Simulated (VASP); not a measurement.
# CdSe (P6_3mc) in VASP: notebook

CdSe is run at these levels: PBEsol, PBE; tasks: G0W0 quasiparticle levels.

Program: VASP 6.6.1. These are calculated values, not measurements. Logs are shortened: lines on timing, memory, paths and dates and some standing lists are left out, and cuts for length are marked.

## (1) The cell of the first run

Symmetry: P6_3mc, No. 186, hexagonal system. The conventional cell has a = 4.341 Å, b = 4.341 Å, c = 7.077 Å, α = 90.00°, β = 90.00°, γ = 120.00°. Cd (site symmetry 3m) has 4 Se at 2.66 Å within 3.5 Å. Within 3.5 Å of Se (site symmetry 3m) lie 4 Cd at 2.66 Å.

## (2) G0W0 quasiparticle levels, PBEsol

Input file POSCAR:

```
CdSe
1.0
    4.3407236653      0.0000000000      0.0000000000
   -2.1703618326      3.7591769650      0.0000000000
    0.0000000000      0.0000000000      7.0766459824
Cd Se
2 2
Direct
    0.3333333333      0.6666666667     -0.0004760037
    0.6666666667      0.3333333333      0.4995239963
    0.3333333333      0.6666666667      0.3754760037
    0.6666666667      0.3333333333      0.8754760037
```

Input file INCAR.step1:

```
ALGO     = Normal         # electronic algorithm
EDIFF    = 1E-8           # SCF threshold, eV
ENCUT    = 500            # plane-wave cutoff, eV
GGA      = PS             # functional
ISMEAR   = 0              # smearing method
LASPH    = T              # aspherical terms in the spheres
LCHARG   = F              # write CHGCAR
LREAL    = F              # projectors in reciprocal space
LWAVE    = T              # write WAVECAR
NELM     = 60             # most SCF steps
PREC     = Accurate       # precision mode
SIGMA    = 0.01           # smearing width, eV
```

Input file INCAR.step2:

```
ALGO     = Exact          # electronic algorithm
EDIFF    = 1E-8           # SCF threshold, eV
ENCUT    = 500            # plane-wave cutoff, eV
GGA      = PS             # functional
ISMEAR   = 0              # smearing method
ISTART   = 1            
LASPH    = T              # aspherical terms in the spheres
LCHARG   = F              # write CHGCAR
LOPTICS  = T              # frequency-dependent dielectric function
LREAL    = F              # projectors in reciprocal space
LWAVE    = T              # write WAVECAR
NBANDS   = 171            # bands
NELM     = 1              # most SCF steps
PREC     = Accurate       # precision mode
SIGMA    = 0.01           # smearing width, eV
```

Input file INCAR.step3:

```
ALGO     = EVGW0          # electronic algorithm
EDIFF    = 1E-8           # SCF threshold, eV
ENCUT    = 500            # plane-wave cutoff, eV
ENCUTGW  = 60             # cutoff of the response function
GGA      = PS             # functional
ISMEAR   = 0              # smearing method
ISTART   = 1            
LASPH    = T              # aspherical terms in the spheres
LCHARG   = F              # write CHGCAR
LREAL    = F              # projectors in reciprocal space
LWAVE    = F              # write WAVECAR
NBANDS   = 171            # bands
NBANDSGW = 26           
NELMGW   = 1            
NOMEGA   = 48             # frequency points
PREC     = Accurate       # precision mode
PRECFOCK = Fast         
SIGMA    = 0.01           # smearing width, eV
```

Input file KPOINTS:

```
k-points
0
Gamma
  6 6 2
```

Potentials or basis: VASP PAW PBE potentials, release 64 (Cd_GW, Se_GW).

Command:

```console
$ cat potpaw_PBE.64/Cd_GW/POTCAR potpaw_PBE.64/Se_GW/POTCAR > POTCAR
$ cp INCAR.step1 INCAR
$ mpirun -np 1 vasp_std > vasp.out
$ cp INCAR.step2 INCAR
$ mpirun -np 1 vasp_std > vasp.out
$ cp INCAR.step3 INCAR
$ mpirun -np 1 vasp_std > vasp.out
```

OUTCAR:

```text
EDIFF = 1E-8
   ENCUT = 500
   ENCUTGW = 60
   GGA = PS
   ISMEAR = 0
   ISTART = 1
   LASPH = T
   LREAL = F
   NELMGW = 1
   PREC = Accurate
   PRECFOCK = Fast

 ion  position               nearest neighbor table
   1  0.333  0.667  1.000-   4 2.66   4 2.66   4 2.66   3 2.66
   2  0.667  0.333  0.500-   3 2.66   3 2.66   3 2.66   4 2.66
   3  0.333  0.667  0.375-   2 2.66   2 2.66   2 2.66   1 2.66
   4  0.667  0.333  0.875-   1 2.66   1 2.66   1 2.66   2 2.66

  LATTYP: Found a hexagonal cell.
 ALAT       =     4.3407236653
 C/A-ratio  =     1.6302917504

  Lattice vectors:

 A1 = (   4.3407236653,   0.0000000000,   0.0000000000)
 A2 = (  -2.1703618326,   3.7591769650,   0.0000000000)
 A3 = (   0.0000000000,   0.0000000000,   7.0766459824)

Analysis of symmetry for initial positions (statically):
=====================================================================
 Subroutine PRICEL returns:
 Original cell was already a primitive cell.

 Routine SETGRP: Setting up the symmetry group for a
 hexagonal supercell.

 Subroutine GETGRP returns: Found 12 space group operations
 (whereof  6 operations were pure point group operations)
 out of a pool of 24 trial point group operations.

The static configuration has the point symmetry C_3v.
 The point group associated with its full space group is C_6v.

Analysis of symmetry for dynamics (positions and initial velocities):
=====================================================================
 Subroutine PRICEL returns:
 Original cell was already a primitive cell.

 Routine SETGRP: Setting up the symmetry group for a
 hexagonal supercell.

 Subroutine GETGRP returns: Found 12 space group operations
 (whereof  6 operations were pure point group operations)
 out of a pool of 24 trial point group operations.

The dynamic configuration has the point symmetry C_3v.
 The point group associated with its full space group is C_6v.

 Subroutine INISYM returns: Found 12 space group operations
 (whereof  6 operations are pure point group operations),
 and found     1 'primitive' translations

----------------------------------------------------------------------------------------

                                     Primitive cell

  volume of cell :     115.4735

  direct lattice vectors                    reciprocal lattice vectors
     4.340723665  0.000000000  0.000000000     0.230376333  0.133007838  0.000000000
    -2.170361833  3.759176965  0.000000000     0.000000000  0.266015676  0.000000000
     0.000000000  0.000000000  7.076645982     0.000000000  0.000000000  0.141309881

  length of vectors
     4.340723665  4.340723665  7.076645982     0.266015676  0.266015676  0.141309881

  position of ions in fractional coordinates (direct lattice)
     0.333333333  0.666666667  0.999523996
     0.666666667  0.333333333  0.499523996
     0.333333333  0.666666667  0.375476004
     0.666666667  0.333333333  0.875476004

  ion indices of the primitive-cell ions
   primitive index   ion index
                 1           1
                 2           2
                 3           3
                 4           4

----------------------------------------------------------------------------------------

 KPOINTS: k-points

Automatic generation of k-mesh.
 Grid dimensions read from file:
 generate k-points for:    6    6    2

 Generating k-lattice:

  Cartesian coordinates                     Fractional coordinates (reciprocal lattice)
     0.038396055  0.022167973  0.000000000     0.166666667 -0.000000000  0.000000000
     0.000000000  0.044335946  0.000000000     0.000000000  0.166666667  0.000000000
     0.000000000  0.000000000  0.070654940     0.000000000  0.000000000  0.500000000

  Length of vectors
     0.044335946  0.044335946  0.070654940

  Shift w.r.t. Gamma in fractional coordinates (k-lattice)
     0.000000000  0.000000000  0.000000000

 Subroutine IBZKPT returns following result:
 ===========================================

 Found     14 irreducible k-points:

 Following reciprocal coordinates:
            Coordinates               Weight
  0.000000  0.000000  0.000000      1.000000
  0.166667  0.000000  0.000000      6.000000
  0.333333  0.000000  0.000000      6.000000
  0.500000  0.000000  0.000000      3.000000
  0.166667  0.166667  0.000000      6.000000
  0.333333  0.166667  0.000000     12.000000
  0.333333  0.333333  0.000000      2.000000
  0.000000  0.000000  0.500000      1.000000
  0.166667  0.000000  0.500000      6.000000
  0.333333  0.000000  0.500000      6.000000
  0.500000  0.000000  0.500000      3.000000
  0.166667  0.166667  0.500000      6.000000
  0.333333  0.166667  0.500000     12.000000
  0.333333  0.333333  0.500000      2.000000
   k-points           NKPTS =     14   k-points in BZ     NKDIM =     72   number of bands    NBANDS=    171
   number of dos      NEDOS =    301   number of ions     NIONS =      4
   total plane-waves  NPLWV =  55296
   dimension x,y,z NGX =    32 NGY =   32 NGZ =   54
   dimension x,y,z NGXF=    64 NGYF=   64 NGZF=  108
   ions per type =               2   2
   NGX,Y,Z   is equivalent  to a cutoff of  12.26, 12.26, 12.69 a.u.
   NGXF,Y,Z  is equivalent  to a cutoff of  24.51, 24.51, 25.37 a.u.
 SYSTEM =  unknown system
   PREC   = accura    normal or accurate (medium, high low for compatibility)
   ISTART =      1    job   : 0-new  1-cont  2-samecut
   ICHARG =      0    charge: 1-file 2-atom 10-const
   ISPIN  =      1    spin polarized calculation?
   LNONCOLLINEAR =      F non collinear calculations
   LSORBIT =      F    spin-orbit coupling
   LASPH  =      T    aspherical Exc in radial PAW
   ENCUT  =  500.0 eV  36.75 Ry    6.06 a.u.   7.91  7.91 12.90*2*pi/ulx,y,z
   NELM   =     60;   NELMIN=  2; NELMDL=  0     # of ELM steps
   EDIFF  = 0.1E-07   stopping-criterion for ELM
   LREAL  =      F    real-space projection
   EDIFFG = 0.1E-06   stopping-criterion for IOM
   NSW    =      0    number of steps for IOM
   IBRION =     -1    ionic relax: 0-MD 1-quasi-New 2-CG
   NFREE  =      0    steps in history (QN), initial steepest desc. (CG)
   ISIF   =      0    stress and relaxation
   ISYM   =      3    0-nonsym 1-usesym 2-fastsym
   POTIM  = 0.5000    time-step for ionic-motion
   TEBEG  =    0.0;   TEEND  =   0.0 temperature during run
   PSTRESS=    0.0 pullay stress
   NELECT =      36.0000    total number of electrons
   NUPDOWN=      -1.0000    fix difference up-down
   EMIN   =  10.00;   EMAX   =-10.00  energy-range for DOS
   EFERMI =   0.00;   METHOD = LEGACY
   ISMEAR =     0;   SIGMA  =   0.01  broadening in eV -4-tet -1-fermi 0-gaus
   EFERMI_NEDOS =   21; number of points for ismear=-14 and -15
   IALGO  =     38    algorithm
   IMIX   =      4    mixing-type and parameters
     AMIX     =   0.40;   BMIX     =  1.00
     AMIX_MAG =   1.60;   BMIX_MAG =  1.00
  volume/ion in A,a.u.               =      28.87       194.81
  Fermi-wavevector in a.u.,A,eV,Ry     =   1.110064  2.097718 16.765686  1.232243
  Thomas-Fermi vector in A             =   2.246612
   LORBIT       =      0    0 simple, 1 ext, 2 COOP (PROOUT), +10 PAW based schemes
   GGA     = PS    functional components
   LHFCALC =     T    Hartree Fock is set to
   PRECFOCK=fast      Normal, Fast or Accurate (Low or Medium for compatibility)
   ENCUT4O =  -1.0   cutoff for four orbital integrals eV
   NKREDX  =     1    reduce k-point grid by
   NKREDY  =     1    reduce k-point grid by
   NKREDZ  =     1    reduce k-point grid by
   AEXX    =    1.0000 exact exchange contribution
   HFSCREEN=    0.0000 screening length (either q_TF or 0.3 A-1)
   HFSCREENC=   0.0000 screening length for correlation (either q_TF or 0.3 A-1)
   ENCUTFOCK=  -1.0 apply spherical cutoff to Coloumb kernel
   IVDW    =     0    specifies the selected vdW correction
   LEPSILON=     F    determine dielectric tensor
   LRPA    =     F    only Hartree local field effects (RPA)
   LRPAFORCE           =     F    calculate RPA forces
   ENCUTGW             =  60.0    cutoff for response function in eV
   ENCUTGWSOFT         =  48.0    soft cutoff for Coulomb kernel in GW response function in eV
   ENCUTLF             =  -1.0    cutoff for local field effects
   NELMGW              =     1    number of iterations in solving QP/BSE equation
   NELMHF              =     1    number of iterations in the inner HF iteration
   NKREDLFX            =     1    NKREDLFY  =   1   NKREDLFZ  =   1
 non-spin polarized calculation
 Gauss-broadening in eV      SIGMA  =   0.01
  energy-cutoff  :      500.00
  volume of cell :      115.47
 maximum number of plane-waves:      2964
 NGX is ok and might be reduce to    32
  NGX = 18; NGY = 18; NGZ = 30
   NGX = 15   NGY = 15   NGZ = 25
 maximum number of plane-waves:       135
 NGX is ok and might be reduce to    14

 QP shifts <psi_nk| G(iteration)W_0 |psi_nk>: iteration 1
 for sc-GW calculations column KS-energies equals QP-energies in previous step
 and V_xc(KS)=  KS-energies - (<T + V_ion + V_H > + <T+V_H+V_ion>^1  + <V_x>^1)

 k-point   1 :       0.0000    0.0000    0.0000
  band No.  KS-energies  QP-energies   sigma(KS)   V_xc(KS)     V^pw_x(r,r')   Z            occupation Imag(sigma)

      1     -10.7300     -10.7725     -12.5296     -12.4617     -19.6558       0.6257       2.0000       1.1220
      2     -10.3659     -10.4519     -13.0509     -12.9164     -20.0057       0.6395       2.0000       1.0772
      3      -6.0650      -7.6283     -17.4823     -15.1928     -22.9098       0.6828       2.0000       0.2682
      4      -6.0599      -7.6147     -17.4803     -15.2000     -22.9088       0.6818       2.0000       0.2678
      5      -6.0599      -7.6147     -17.4803     -15.2000     -22.9088       0.6818       2.0000       0.2678
      6      -5.9963      -7.5685     -17.5595     -15.2600     -22.9705       0.6837       2.0000       0.2607
[... 18 lines left out ...]
     25       8.6701       9.1256      -8.9234      -9.5412      -4.5639       0.7371       0.0000      -0.1405
     26       9.2275       9.6219      -8.8532      -9.4030      -4.3071       0.7173       0.0000      -0.2100

 k-point   2 :       0.1667    0.0000    0.0000
  band No.  KS-energies  QP-energies   sigma(KS)   V_xc(KS)     V^pw_x(r,r')   Z            occupation Imag(sigma)

      1     -10.6506     -10.7016     -12.6316     -12.5504     -19.7184       0.6282       2.0000       1.1112
      2     -10.3303     -10.4215     -13.1046     -12.9626     -20.0435       0.6416       2.0000       1.0702
      3      -6.0411      -7.6072     -17.5039     -15.2123     -22.9289       0.6834       2.0000       0.2671
      4      -6.0328      -7.5928     -17.5156     -15.2295     -22.9416       0.6824       2.0000       0.2663
      5      -5.9984      -7.5450     -17.4045     -15.1417     -22.8098       0.6835       2.0000       0.2718
      6      -5.9588      -7.5383     -17.5977     -15.2919     -23.0059       0.6850       2.0000       0.2592
[... 18 lines left out ...]
     25       8.8311       9.1528      -8.4711      -8.9093      -4.1660       0.7344       0.0000      -0.1744
     26       9.2723       9.7469      -9.0620      -9.7106      -4.5570       0.7318       0.0000      -0.1729

 k-point   3 :       0.3333    0.0000    0.0000
  band No.  KS-energies  QP-energies   sigma(KS)   V_xc(KS)     V^pw_x(r,r')   Z            occupation Imag(sigma)

      1     -10.4772     -10.5504     -12.8786     -12.7633     -19.8787       0.6346       2.0000       1.0859
      2     -10.2705     -10.3717     -13.2007     -13.0435     -20.1107       0.6444       2.0000       1.0584
      3      -5.9996      -7.5708     -17.5356     -15.2375     -22.9490       0.6837       2.0000       0.2637
      4      -5.9900      -7.5639     -17.5642     -15.2649     -22.9787       0.6845       2.0000       0.2618
      5      -5.8913      -7.4798     -17.5995     -15.2850     -22.9830       0.6863       2.0000       0.2543
      6      -5.8822      -7.4770     -17.7382     -15.4139     -23.1523       0.6861       2.0000       0.2538
[... 294 lines left out ...]
      1     -10.3091     -10.4012     -13.1300     -12.9865     -20.0590       0.6416       2.0000       1.0632
      2     -10.3091     -10.4012     -13.1300     -12.9865     -20.0590       0.6416       2.0000       1.0632
      3      -5.9427      -7.5290     -17.5705     -15.2585     -22.9695       0.6861       2.0000       0.2580
      4      -5.9427      -7.5290     -17.5705     -15.2585     -22.9695       0.6861       2.0000       0.2580
      5      -5.9139      -7.5077     -17.6709     -15.3487     -23.0790       0.6863       2.0000       0.2557
      6      -5.9139      -7.5077     -17.6709     -15.3487     -23.0790       0.6863       2.0000       0.2557
[... 18 lines left out ...]
     25       9.5710       9.9826      -8.7528      -9.3143      -4.1755       0.7330       0.0000      -0.2031
     26       9.5710       9.9826      -8.7528      -9.3143      -4.1755       0.7330       0.0000      -0.2031

 k-point  14 :       0.3333    0.3333    0.5000
  band No.  KS-energies  QP-energies   sigma(KS)   V_xc(KS)     V^pw_x(r,r')   Z            occupation Imag(sigma)

      1     -10.2799     -10.3761     -13.1780     -13.0285     -20.0950       0.6436       2.0000       1.0577
      2     -10.2799     -10.3761     -13.1780     -13.0285     -20.0950       0.6436       2.0000       1.0577
      3      -5.9222      -7.5136     -17.6252     -15.3069     -23.0314       0.6864       2.0000       0.2567
      4      -5.9222      -7.5136     -17.6252     -15.3069     -23.0314       0.6864       2.0000       0.2567
      5      -5.9127      -7.5087     -17.6523     -15.3286     -23.0525       0.6869       2.0000       0.2546
      6      -5.9127      -7.5087     -17.6523     -15.3286     -23.0525       0.6869       2.0000       0.2546
[... 18 lines left out ...]
     25      10.3771      10.8919      -9.0972      -9.8060      -4.1362       0.7263       0.0000      -0.2777
     26      10.3771      10.8919      -9.0972      -9.8060      -4.1362       0.7263       0.0000      -0.2777
```

Run time: 61 min. Hardware: 1 thread of Intel Xeon 8259CL, shared host; peak memory 2.7 GiB.

Results:

| Item | Value |
| --- | --- |
| Quasiparticle gap | 1.12 eV |
| Least direct quasiparticle gap | 1.12 eV |
| Band gap of the starting levels on the mesh | 0.48 eV |
| Least direct gap of the starting levels on the mesh | 0.48 eV |

Caveat: the k points lie up to 0.44 Å⁻¹ apart; screening cutoff and mesh are small and nothing is extrapolated, so the quasiparticle values aren't converged.

(Continued in part 2 of 2.)

Follow-up:

The output of one of the VASP runs behind these results (CdSe, GW on PBEsol, 6×6×2 mesh) holds a warning:

```
Automatic setting of frequency mesh for GW failed. Frequency mesh
properly not suitable for determining QP energies. Consider
increasing number of kpoints.
```

The frequency grid, with NOMEGA = 48 and OMEGAMAX left to VASP, is too coarse for a Kohn–Sham gap of 0.48 eV. The warning speaks of k-points, but it appears when OMEGAMAX/NOMEGA is more than about half the Kohn–Sham gap, and a denser frequency grid ends it on the same k mesh.

So the calculation was run again with these lines in the INCAR, and nothing else changed:

```
NOMEGA = 144
OMEGAMAX = 30
```

The warning no longer appears. A third run, with NOMEGA = 240, tests whether that is enough.

|  | first run | second run | third run |
| --- | --- | --- | --- |
| quasiparticle gap (eV) | 1.12 | 1.15 | 1.10 |

Here the coarse grid did little harm: the three gaps lie within 0.05 eV. That could only be known by checking. The k mesh, the bands and the response cutoff are unchanged, so this says nothing about their convergence.

All runs used VASP 6.6.1, the later ones in a build with local bug fixes that don't change this comparison. The second took 26 min on one core of an Intel Xeon 6975P-C, on a shared host.
